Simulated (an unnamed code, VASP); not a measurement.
# Cross-check of TiSe2 between VASP and the unnamed code, part 2 of 2

Aim: how closely do two programs agree when they are given the same cell, functional and k mesh? The cell is taken from a series of runs on this material, whose earlier steps may have relaxed, scaled, displaced or heated it; both programs get it as it stands.

VASP 6.6.1 and the unnamed code.

So far: The starting structure; the unnamed code: zone-centre phonons, PBEsol.

## 3. VASP: zone-centre phonons, PBEsol

Level of this step: PBEsol, no spin polarisation; plane waves and PAW (Ti_sv, Se) (VASP).

The same cell, functional, mesh and smearing now go to VASP, with its own data sets.

Lines of VASP's logs that name or quote its potential files are left out.

Input file INCAR:

```
SYSTEM = TiSe2
PREC = Accurate
ENCUT = 500
EDIFF = 1E-08
NELM = 120
ISMEAR = 1
SIGMA = 0.2
LREAL = .FALSE.
ALGO = Normal
GGA = PS
NBANDS = 18
LASPH = .TRUE.
LORBIT = 11
LWAVE = .FALSE.
LCHARG = .FALSE.
ISIF = 2
LDIPOL = .TRUE.
IDIPOL = 3
DIPOL = 0.5 0.5 0.334
LVHAR = .TRUE.
IBRION = 8
GGA_COMPAT = .FALSE.
NELMDL = -8
KPAR = 2
```

Input file POSCAR:

```
TiSe2
1.0
    3.4313599128      0.0000000000      0.0000000000
   -1.7156799564      3.0016614687      0.0000000000
    0.0000000000      0.0000000000     29.9272000000
Ti Se
1 2
Direct
    0.0000000000      0.0000000000      0.3341441899
    0.3325362251      0.6650724502      0.3862358975
    0.6674637749      0.3349275498      0.2820524823
```

Input file KPOINTS:

```
Automatic mesh
0
Gamma
15 15 1
0 0 0
```

The projector-augmented-wave data sets are Ti_sv and Se (PBE family, release 64).

On the command line:

```
mpirun -np 2 vasp_std
```

Numbers of over 12 decimals in the logs are rounded to 6 here.

Output:

```text
[banner, memory and clock lines left out]
running    2 mpi-ranks, on    1 nodes
 distrk:  each k-point on    1 cores,    2 groups
 distr:  one band on    1 cores,    1 groups

 POSCAR found type information on POSCAR TiSe
 POSCAR found :  2 types and       3 ions
|                                                                             |
|               ----> ADVICE to this user running VASP <----                  |
|                                                                             |
|     You enforced a specific xc type in the INCAR file but a different       |
|     [... a line on the potential file left out ...]
|     I HOPE YOU KNOW WHAT YOU ARE DOING!                                     |
|                                                                             |

 LDA part: xc-table for (Slater+PW92), standard interpolation
 POSCAR, INCAR and KPOINTS ok, starting setup
 FFT: planning ... GRIDC
 FFT: planning ... GRID_SOFT
 FFT: planning ... GRID
 WAVECAR not read
 entering main loop
       N       E                     dE             d eps       ncg     rms          rms(c)
DAV:   1     0.169771743990E+03    0.16977E+03   -0.10387E+04  2824   0.969E+02
DAV:   2     0.214755942544E+01   -0.16762E+03   -0.16355E+03  3084   0.238E+02
DAV:   3    -0.211995105868E+02   -0.23347E+02   -0.23125E+02  4020   0.828E+01
DAV:   4    -0.222583753052E+02   -0.10589E+01   -0.10563E+01  3222   0.170E+01
DAV:   5    -0.223402679875E+02   -0.81893E-01   -0.81871E-01  3582   0.361E+00
DAV:   6    -0.223410635548E+02   -0.79557E-03   -0.79552E-03  3342   0.449E-01
DAV:   7    -0.223410889710E+02   -0.25416E-04   -0.25416E-04  3492   0.677E-02
DAV:   8    -0.223410891850E+02   -0.21401E-06   -0.21356E-06  3352   0.732E-03    0.128E+01
DAV:   9    -0.207945420959E+02    0.15465E+01   -0.30486E+01  2676   0.436E+01    0.104E+01
DAV:  10    -0.198832403486E+02    0.91130E+00   -0.23755E+01  3042   0.346E+01    0.564E+00
DAV:  11    -0.193965361815E+02    0.48670E+00   -0.35266E+00  2518   0.152E+01    0.147E+00
DAV:  12    -0.193787579713E+02    0.17778E-01   -0.13867E-01  2580   0.302E+00    0.747E-01
DAV:  13    -0.193729470503E+02    0.58109E-02   -0.21967E-02  2868   0.107E+00    0.298E-01
DAV:  14    -0.193716546652E+02    0.12924E-02   -0.24924E-03  3096   0.397E-01    0.985E-02
[...]
DAV:  24    -0.193724007187E+02   -0.13031E-04   -0.70620E-07  2698   0.412E-03    0.612E-04
DAV:  25    -0.193724061335E+02   -0.54148E-05   -0.20503E-07  2890   0.155E-03    0.448E-04
DAV:  26    -0.193724079659E+02   -0.18324E-05   -0.31206E-08  2638   0.786E-04    0.359E-04
DAV:  27    -0.193724091445E+02   -0.11786E-05   -0.31469E-08  2416   0.118E-03    0.264E-04
DAV:  28    -0.193724092631E+02   -0.11868E-06   -0.10686E-09  2056   0.388E-04    0.127E-04
DAV:  29    -0.193724093949E+02   -0.13176E-06   -0.82733E-10  1762   0.229E-04    0.435E-05
DAV:  30    -0.193724094086E+02   -0.13737E-07    0.79455E-10  1624   0.110E-04    0.282E-05
DAV:  31    -0.193724094154E+02   -0.67507E-08    0.90352E-10  1428   0.606E-05
   1 F= -.19372409E+02 E0= -.19373049E+02  d E =0.191761E-02
 Linear response reoptimize wavefunctions to high precision
DAV:   1    -0.193724094158E+02   -0.41700E-09    0.96497E-10  1738   0.274E-05
DAV:   2    -0.193724094158E+02    0.10914E-10    0.97391E-10  1522   0.928E-06
 Linear response DOF=           6
 Linear response progress:
  Degree of freedom:   1/  6
       N       E                     dE             d eps       ncg     rms          rms(c)
RMM:   1    -0.714221344938E+00   -0.71422E+00    0.12971E+01  2324   0.132E+02
RMM:   2    -0.684062895921E+00    0.30158E-01   -0.32865E-01  3959   0.464E+00    0.230E-01
RMM:   3    -0.681574470561E+00    0.24884E-02   -0.24099E-02  4528   0.103E+00    0.117E-01
RMM:   4    -0.681583736002E+00   -0.92654E-05   -0.15302E-02  5397   0.495E-01    0.328E-02
RMM:   5    -0.682865584000E+00   -0.12818E-02   -0.11623E-03  5632   0.180E-01    0.159E-02
RMM:   6    -0.683442649419E+00   -0.57707E-03   -0.38458E-04  5484   0.854E-02    0.112E-02
[...]
RMM:   3    -0.750255048329E+00    0.23733E-01   -0.69228E-02  4478   0.132E+00    0.319E-01
RMM:   4    -0.744654173718E+00    0.56009E-02   -0.15973E-02  4534   0.550E-01    0.103E-01
RMM:   5    -0.744858103273E+00   -0.20393E-03   -0.26158E-03  4928   0.255E-01    0.436E-02
[... 8 lines left out ...]
RMM:  14    -0.746149762330E+00   -0.55345E-05   -0.11824E-05  5464   0.651E-03    0.206E-04
RMM:  15    -0.746145940235E+00    0.38221E-05   -0.11740E-05  5636   0.526E-03    0.107E-04
RMM:  16    -0.746142921396E+00    0.30188E-05   -0.75525E-06  5876   0.414E-03    0.749E-05
[...]
RMM:  32    -0.746134707669E+00   -0.15797E-07   -0.14075E-06  5675   0.717E-04    0.381E-05
RMM:  33    -0.746134723078E+00   -0.15409E-07   -0.77387E-07  5422   0.669E-04    0.430E-05
RMM:  34    -0.746134735604E+00   -0.12526E-07   -0.11354E-06  5201   0.624E-04    0.491E-05
RMM:  35    -0.746134741671E+00   -0.60669E-08   -0.35604E-07  4654   0.584E-04    0.546E-05
RMM:  36    -0.746134759688E+00   -0.18017E-07   -0.86422E-07  5334   0.549E-04    0.584E-05
RMM:  37    -0.746134764507E+00   -0.48191E-08   -0.35682E-07  4663   0.515E-04    0.632E-05
RMM:  38    -0.746134773402E+00   -0.88950E-08   -0.61082E-07  4388   0.485E-04    0.678E-05
RMM:  39    -0.746134776370E+00   -0.29683E-08    0.80714E-08  4244   0.457E-04    0.718E-05
 first order change of Fermi-energy   0.26306E+00
 force on displaced ion       1 direction 3 :  -0.000   0.143 -33.144
 Linear response progress:
  Degree of freedom:   4/  6
       N       E                     dE             d eps       ncg     rms          rms(c)
RMM:   1    -0.794269552824E-01   -0.79427E-01   -0.11219E-02  9978   0.149E+00
RMM:   2    -0.742963651726E-01    0.51306E-02   -0.51070E-03  7910   0.393E-01    0.753E-02
RMM:   3    -0.746230759547E-01   -0.32671E-03   -0.13328E-03  9372   0.145E-01    0.438E-02
RMM:   4    -0.750352480530E-01   -0.41217E-03   -0.32638E-04  9383   0.824E-02    0.842E-03
RMM:   5    -0.750235507304E-01    0.11697E-04   -0.10033E-04 10038   0.377E-02    0.570E-03
RMM:   6    -0.750246798860E-01   -0.11292E-05   -0.18899E-05  9741   0.183E-02    0.339E-03
RMM:   7    -0.750285319874E-01   -0.38521E-05   -0.42717E-06  9820   0.935E-03    0.213E-03
RMM:   8    -0.750334841428E-01   -0.49522E-05   -0.19871E-06 10173   0.484E-03    0.785E-04
RMM:   9    -0.750348532377E-01   -0.13691E-05    0.10576E-06 10760   0.244E-03    0.274E-04
RMM:  10    -0.750354426759E-01   -0.58944E-06    0.30670E-07 10874   0.117E-03    0.122E-04
RMM:  11    -0.750357823120E-01   -0.33964E-06    0.74919E-07 10908   0.662E-04    0.305E-05
RMM:  12    -0.750356692485E-01    0.11306E-06   -0.80310E-08 10910   0.390E-04    0.173E-05
RMM:  13    -0.750356631183E-01    0.61301E-08   -0.58074E-08 10928   0.250E-04    0.670E-06
 first order change of Fermi-energy  -0.11081E-02
 force on displaced ion       2 direction 1 :  -3.502   0.003  -0.001
 Linear response progress:
  Degree of freedom:   5/  6
       N       E                     dE             d eps       ncg     rms          rms(c)
RMM:   1    -0.799670863176E-01   -0.79967E-01   -0.12722E-02  5665   0.149E+00
RMM:   2    -0.746309707472E-01    0.53361E-02   -0.51209E-03  4515   0.392E-01    0.759E-02
RMM:   3    -0.749647292496E-01   -0.33376E-03   -0.13215E-03  5358   0.145E-01    0.441E-02
[... 11 lines left out ...]
RMM:  15    -0.753790584528E-01   -0.13783E-07    0.12774E-08  6247   0.149E-04    0.762E-06
RMM:  16    -0.753790726411E-01   -0.14188E-07   -0.72099E-08  6194   0.122E-04    0.609E-06
RMM:  17    -0.753790737386E-01   -0.10975E-08   -0.45116E-08  6242   0.107E-04    0.282E-06
 first order change of Fermi-energy  -0.89194E-03
 force on displaced ion       2 direction 2 :  -0.000  -3.510   0.078
 Linear response progress:
  Degree of freedom:   6/  6
       N       E                     dE             d eps       ncg     rms          rms(c)
RMM:   1    -0.159687484982E+00   -0.15969E+00   -0.16314E-01  5005   0.265E+00
RMM:   2    -0.122137688345E+00    0.37550E-01   -0.25992E-02  4612   0.687E-01    0.222E-01
RMM:   3    -0.117858344827E+00    0.42793E-02   -0.13219E-02  4615   0.461E-01    0.172E-01
RMM:   4    -0.116640135971E+00    0.12182E-02   -0.16066E-03  4484   0.260E-01    0.648E-02
RMM:   5    -0.116701881631E+00   -0.61746E-04   -0.65374E-04  4788   0.159E-01    0.646E-02
RMM:   6    -0.116853224565E+00   -0.15134E-03   -0.28714E-04  4990   0.103E-01    0.171E-02
RMM:   7    -0.116984743191E+00   -0.13152E-03   -0.10002E-04  5893   0.490E-02    0.108E-02
RMM:   8    -0.117059359482E+00   -0.74616E-04   -0.24842E-05  5662   0.267E-02    0.392E-03
RMM:   9    -0.117098478960E+00   -0.39119E-04   -0.52850E-06  5940   0.123E-02    0.189E-03
RMM:  10    -0.117136856229E+00   -0.38377E-04   -0.70543E-06  5573   0.703E-03    0.723E-04
RMM:  11    -0.117148431871E+00   -0.11576E-04   -0.46391E-06  5727   0.384E-03    0.502E-04
RMM:  12    -0.117169431095E+00   -0.20999E-04   -0.42383E-06  5351   0.289E-03    0.416E-04
RMM:  13    -0.117169646850E+00   -0.21575E-06   -0.50072E-06  5687   0.179E-03    0.185E-04
RMM:  14    -0.117172444371E+00   -0.27975E-05   -0.28928E-06  5448   0.123E-03    0.138E-04
[...]
RMM:  23    -0.117167463207E+00   -0.35214E-07   -0.39731E-07  6068   0.100E-04    0.983E-07
RMM:  24    -0.117167505253E+00   -0.42046E-07   -0.28342E-07  6012   0.972E-05    0.539E-07
RMM:  25    -0.117167559816E+00   -0.54563E-07   -0.14814E-08  5797   0.953E-05    0.585E-07
RMM:  26    -0.117167589014E+00   -0.29198E-07    0.54402E-09  5306   0.945E-05    0.515E-07
RMM:  27    -0.117167590030E+00   -0.10168E-08   -0.22574E-07  4827   0.932E-05    0.284E-07
RMM:  28    -0.117167595968E+00   -0.59374E-08    0.19176E-07  4758   0.936E-05    0.330E-07
RMM:  29    -0.117167606128E+00   -0.10161E-07   -0.23751E-07  4786   0.936E-05    0.207E-07
RMM:  30    -0.117167606594E+00   -0.46569E-09    0.84421E-08  4247   0.932E-05    0.279E-07
 first order change of Fermi-energy   0.13198E+00
 force on displaced ion       2 direction 3 :   0.000   0.109  -3.898
 Linear response finished
```

Parts of OUTCAR (step 3):

```text
ion  position               nearest neighbor table
   1  0.000  0.000  0.334-   2 2.53   3 2.53   3 2.53   2 2.53   3 2.53   2 2.53
   2  0.333  0.665  0.386-   1 2.53   1 2.53   1 2.53
   3  0.667  0.335  0.282-   1 2.53   1 2.53   1 2.53

  LATTYP: Found a base centered orthorhombic cell.
 ALAT       =     3.4313599128
 B/A-ratio  =     1.7495462703
 C/A-ratio  =     8.7216732609

 Subroutine GETGRP returns: Found  4 space group operations
 (whereof  2 operations were pure point group operations)

The static configuration has the point symmetry C_1h.
 The point group associated with its full space group is C_2h.

 Found     64 irreducible k-points:

   k-points           NKPTS =     64   k-points in BZ     NKDIM =     64   number of bands    NBANDS=     18

   dimension x,y,z NGX =    28 NGY =   28 NGZ =  224
   dimension x,y,z NGXF=    56 NGYF=   56 NGZF=  448

   ENCUT  =  500.0 eV  36.75 Ry    6.06 a.u.   6.26  6.30 54.56*2*pi/ulx,y,z

   NELECT =      24.0000    total number of electrons

 k-points in reciprocal lattice and weights: Automatic mesh
   0.00000000  0.00000000  0.00000000       0.004
   0.06666667 -0.00000000  0.00000000       0.018
   0.13333333  0.00000000  0.00000000       0.018
   0.20000000 -0.00000000  0.00000000       0.018
   0.26666667  0.00000000  0.00000000       0.018
   0.33333333  0.00000000  0.00000000       0.018
   0.40000000  0.00000000  0.00000000       0.018
   0.46666667 -0.00000000  0.00000000       0.018
   0.00000000  0.06666667  0.00000000       0.009
[...]
0.00000000  0.46666667  0.00000000       0.009
   0.06666667  0.46666667  0.00000000       0.009

 dipolmoment           0.000000      0.000000      0.000000 electrons x Angstroem

 average (electrostatic) potential at core
       1 -84.4756       2 -60.9876       3 -60.9876

  Total        0.4849051      0.1473021      0.0734599      0.0000000     -0.0009477      0.0000000
  in kB        2.5204218      0.7656415      0.3818270      0.0000000     -0.0049258      0.0000000
  external PRESSURE =       1.2226301 kB  Pullay stress =       0.0000000 kB

  energy-cutoff  :      500.00
  volume of cell :      308.24
      direct lattice vectors                 reciprocal lattice vectors
     3.431359913  0.000000000  0.000000000     0.291429645  0.166574414  0.000000000
    -1.715679956  3.001661469  0.000000000     0.000000000  0.333148828  0.000000000
     0.000000000  0.000000000 29.927200000     0.000000000  0.000000000  0.033414419

 POSITION                                       TOTAL-FORCE (eV/Angst)
 -----------------------------------------------------------------------------------
      0.00000      0.00000     10.00000         0.000000      0.000000     -0.000000
      0.00000      1.99632     11.55896         0.000000     -0.000268      0.027437
      1.71568      1.00534      8.44104        -0.000000      0.000268     -0.027437
 -----------------------------------------------------------------------------------
    total drift:                                0.000000      0.000001      0.000020

 Eigenvectors and eigenvalues of the dynamical matrix
 ----------------------------------------------------

   1 f  =   13.288554 THz    83.494448 2PiTHz  443.258456 cm-1    54.957020 meV
             X         Y         Z           dx          dy          dz
      0.000000  0.000000 10.000000     0.000000   -0.006101    0.980756
      0.000000  1.996322 11.558959     0.000000    0.002284   -0.137967
      1.715680  1.005339  8.441041    -0.000000    0.002284   -0.137967

   2 f  =    5.871873 THz    36.894065 2PiTHz  195.864597 cm-1    24.284104 meV
             X         Y         Z           dx          dy          dz
      0.000000  0.000000 10.000000     0.000000   -0.000000    0.000000
      0.000000  1.996322 11.558959     0.000000    0.010167   -0.707034
      1.715680  1.005339  8.441041    -0.000000   -0.010167    0.707034

   3 f  =    4.559773 THz    28.649898 2PiTHz  152.097649 cm-1    18.857697 meV
             X         Y         Z           dx          dy          dz
      0.000000  0.000000 10.000000     0.000000    0.875639    0.009274
      0.000000  1.996322 11.558959    -0.000000   -0.341353    0.007952
      1.715680  1.005339  8.441041    -0.000000   -0.341353    0.007952

   4 f  =    4.507920 THz    28.324096 2PiTHz  150.368022 cm-1    18.643250 meV
             X         Y         Z           dx          dy          dz
      0.000000  0.000000 10.000000    -0.876525    0.000000    0.000000
      0.000000  1.996322 11.558959     0.340370   -0.000000   -0.000000
      1.715680  1.005339  8.441041     0.340370   -0.000000    0.000000

   5 f  =    4.119737 THz    25.885073 2PiTHz  137.419646 cm-1    17.037857 meV
             X         Y         Z           dx          dy          dz
      0.000000  0.000000 10.000000    -0.000000    0.000000    0.000000
      0.000000  1.996322 11.558959    -0.707107   -0.000000   -0.000000
      1.715680  1.005339  8.441041     0.707107    0.000000    0.000000

   6 f  =    4.108255 THz    25.812929 2PiTHz  137.036644 cm-1    16.990371 meV
             X         Y         Z           dx          dy          dz
      0.000000  0.000000 10.000000    -0.000000    0.000000    0.000000
      0.000000  1.996322 11.558959    -0.000000    0.707034    0.010167
      1.715680  1.005339  8.441041     0.000000   -0.707034   -0.010167

   7 f/i=    0.002350 THz     0.014768 2PiTHz    0.078400 cm-1     0.009720 meV
             X         Y         Z           dx          dy          dz
      0.000000  0.000000 10.000000    -0.000000   -0.482793   -0.000188
      0.000000  1.996322 11.558959    -0.000000   -0.619238   -0.000243
      1.715680  1.005339  8.441041    -0.000000   -0.619238   -0.000243

   8 f/i=    0.005071 THz     0.031860 2PiTHz    0.169139 cm-1     0.020971 meV
             X         Y         Z           dx          dy          dz
      0.000000  0.000000 10.000000     0.481356   -0.000000   -0.000000
      0.000000  1.996322 11.558959     0.619797   -0.000000   -0.000000
      1.715680  1.005339  8.441041     0.619797   -0.000000   -0.000000

   9 f/i=    4.212905 THz    26.470463 2PiTHz  140.527387 cm-1    17.423168 meV
             X         Y         Z           dx          dy          dz
      0.000000  0.000000 10.000000    -0.000000   -0.011424    0.195017
      0.000000  1.996322 11.558959    -0.000000    0.004151    0.693471
      1.715680  1.005339  8.441041    -0.000000    0.004151    0.693471

 ELASTIC MODULI CONTR FROM IONIC RELAXATION (kBar)
 Direction    XX          YY          ZZ          XY          YZ          ZX
 --------------------------------------------------------------------------------
 XX         -99.0701    -71.2683   -163.7119      0.0000     44.8496     -0.0000
 YY         -71.2683    -94.1554   -160.2956     -0.0000    -40.6299      0.0000
 ZZ        -163.7119   -160.2956   -312.6994     -0.0000      1.8338      0.0000
 XY           0.0000     -0.0000     -0.0000    -16.0368     -0.0000     44.2962
 YZ          44.8496    -40.6299      1.8338     -0.0000   -144.1980      0.0000
 ZX          -0.0000      0.0000      0.0000     44.2962      0.0000   -122.3527
 --------------------------------------------------------------------------------

 vacuum level on the upper side and lower side of the slab         2.095         2.095
```

This run has no spin polarisation, so a moment on Ti, if there is one, isn't seen. Energies printed during the response cycles are not total energies of the cell. The PAW data sets were made with PBE, which is usual practice but a small mismatch for other functionals.

## 4. Side by side

Known differences besides the potentials themselves: the unnamed code cuts the interaction across the vacuum, VASP repeats the sheet with a dipole correction (LDIPOL); the data sets hold 44 valence electrons in the unnamed code (on its PAW soft_1 files) and 24 in VASP; the cutoff is 420 eV in the unnamed code and 500 eV in VASP; the unnamed code makes its cores anew for this functional, VASP keeps those of its PBE data sets. Total energies have different zeros and are not compared.

Compared:

```
                              quantity  unnamed   VASP  difference
frequency 1 of the sorted lists (cm⁻¹)     0.0  -140.5      +140.5
```

That frequency is where the two lists differ most. Here are all the zone-centre modes by rising frequency (cm⁻¹; imaginary ones negative). Three are rigid translations and should lie at zero:

```csv
program,modes
unnamed code,"0.0, 0.0, 0.0, 136.7, 136.8, 148.2, 149.3, 195.6, 311.7"
VASP,"-140.5, -0.2, -0.1, 137.0, 137.4, 150.4, 152.1, 195.9, 443.3"
```

Not compared: the zone-centre modes one by one (VASP has an acoustic mode far from zero). Where the cell holds vacuum, a pressure given here is an average over it and none of the material.

## 5. Summary of results

| Property | Result |
| --- | --- |
| difference in frequency 1 of the sorted lists (zone-centre phonons, PBEsol) | 141 cm⁻¹ |

In words: The difference in frequency 1 of the sorted lists is 141 cm⁻¹ (zone-centre phonons, PBEsol). The data sets hold unlike numbers of valence electrons (44 in the unnamed code and 24 in VASP), so part of the differences may come from the potentials. What causes the difference of the zone-centre phonons, PBEsol pair stays open here. How closely two codes agree says nothing of how well the functional describes the real material.

## Correction: the dipole correction in a response run

The input of VASP's phonon run in step 3 combines linear response (IBRION = 8) with the dipole correction (LDIPOL). VASP doesn't warn of that, but in this version the combination can spoil the modes that move atoms along the normal. The modes show it: a free slab can be moved in any direction at no cost, so three of them must be zero, yet only two lie within 10 cm⁻¹ of zero.

The rerun leaves the dipole correction out. Changes to INCAR:

```diff
-LDIPOL = .TRUE.
-IDIPOL = 3
-DIPOL = 0.5 0.5 0.334
-LVHAR = .TRUE.
-KPAR = 2
+KPAR = 16
```

KPAR shares the k points among the ranks. Before and after:

| run | LDIPOL |
| --- | --- |
| first run | on |
| rerun | off |
| finite displacements | on |

The modes in cm⁻¹, with imaginary ones negative and each column sorted, so that a row need not be the same vibration throughout:

| no. | first run | rerun | finite displacements | unnamed code, unchanged |
| --- | --- | --- | --- | --- |
| 1 | -140.5 | -0.3 | -0.1 | 0.0 |
| 2 | -0.2 | -0.1 | -0.1 | 0.0 |
| 3 | -0.1 | -0.1 | -0.1 | 0.0 |
| 4 | 137.0 | 137.0 | 137.1 | 136.7 |
| 5 | 137.4 | 137.4 | 137.3 | 136.8 |
| 6 | 150.4 | 149.9 | 149.9 | 148.2 |
| 7 | 152.1 | 151.7 | 151.2 | 149.3 |
| 8 | 195.9 | 195.8 | 195.7 | 195.6 |
| 9 | 443.3 | 312.6 | 312.6 | 311.7 |

Finite displacements (IBRION = 6) are an independent check, and do work with the dipole correction. Row by row, the rerun and that check differ by at most 0.5 cm⁻¹. The first run was on 2 MPI ranks of Intel Xeon at 2.80GHz (Skylake/Cascade Lake), shared host. The new runs used another build of VASP 6.6.1, on 16 MPI ranks of AMD EPYC (Zen 3) in a virtual machine, shared host.

Row by row, the first run and the rerun differ most at no. 1 (-140.5 against -0.3 cm⁻¹) and no. 9 (443.3 against 312.6 cm⁻¹). Row by row, the rerun and the unnamed code differ by at most 2.4 cm⁻¹. The new values replace the first ones. The other numbers above are still those of the first settings.

[Lines on the potential files, build, host, timing and source positions are cut from VASP's logs without a mark.]

[Logs are printed without paths, hosts, clocks, repeated set-up lines and the standing remarks that a program may print on its own settings, such as how far it seeks lower states.]

[Hosts, paths, dates, database ids (printed as entryN), source tags and the programs' standing remarks are cut or masked in the printed files.]

[VASP runs that did not converge can be left out without a line of their own.]
